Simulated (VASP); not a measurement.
Crystal: MgO.

```
CELL_PARAMETERS angstrom
0.08007 2.13515 2.13515
2.13515 0.08007 2.13515
2.21522 2.21522 0.00000
ATOMIC_POSITIONS crystal
Mg 0.00000 0.00000 0.00000
O 0.50000 0.50000 0.50000
```

This cell differs from its parent crystal: strain +0.0750 x Voigt [0, 0, 0, 0, 0, 1].

Base run:

| Item | Value |
| --- | --- |
| Program | VASP 6.6.1 |
| Functional | LDA |
| Potentials or basis | VASP PAW LDA potentials, release 64 (Mg_sv, O) |
| Cutoff | 600 eV |
| k mesh | 10 × 10 × 10 |
| Occupations | gaussian, width 0.05 eV |
| Spin | no spin polarisation |

Its results: band gap on the k mesh 3.94 eV, direct; pressure -11.2 GPa.

**Question.** The run is repeated on the same cell with these changes: potentials or basis from VASP PAW LDA potentials, release 64 (Mg_sv, O) to VASP PAW LDA potentials, release 64 (Mg, O); cutoff from 600 eV to 520 eV; further incar settings from ALGO = Normal; EDIFF = 1e-06; NBANDS = 15 to ALGO = Normal; EDIFF = 1e-06; NBANDS = 11; valence electrons from 16 to 8. What comes out?

**Answer.** Band gap on the k mesh 3.92 eV, direct; pressure -13.0 GPa.

Caveats: the cutoff is under 1.25 times the usual one of these potentials, so pressure, stress and relaxed cells hold a basis-set (Pulay) error (some runs).


A second look at the settings:

A setting needs another look in one of the VASP runs behind these results (MgO, LDA, 10×10×10 mesh, Mg_sv). ENCUT = 600 eV leaves little margin over the default cutoff (ENMAX) of the Mg_sv potential. An incomplete basis shows most in the stress, where it acts as a false pressure (Pulay stress), and so also in a relaxed cell. The usual choice for stresses is about 1.3 times the largest ENMAX.

So the calculation was run again with this line in the INCAR, and nothing else changed:

```
ENCUT = 650
```

|  | first run | second run |
| --- | --- | --- |
| pressure (GPa) | -11.21 | -11.56 |
| gap on the k mesh (eV) | 3.94 | 3.94 |

With the change the pressure falls by 0.35 GPa. As far as this setting goes, the second run's values are the better ones. The other settings and the input cell are as before, and weren't tested.

Both runs used VASP 6.6.1, the later one in a build with local bug fixes that don't change this comparison. The second took 43 s on one core of an Intel Xeon Platinum 8375C, on a shared host.

Launch command of the runs: `mpirun -np 1 vasp_std > vasp.out`
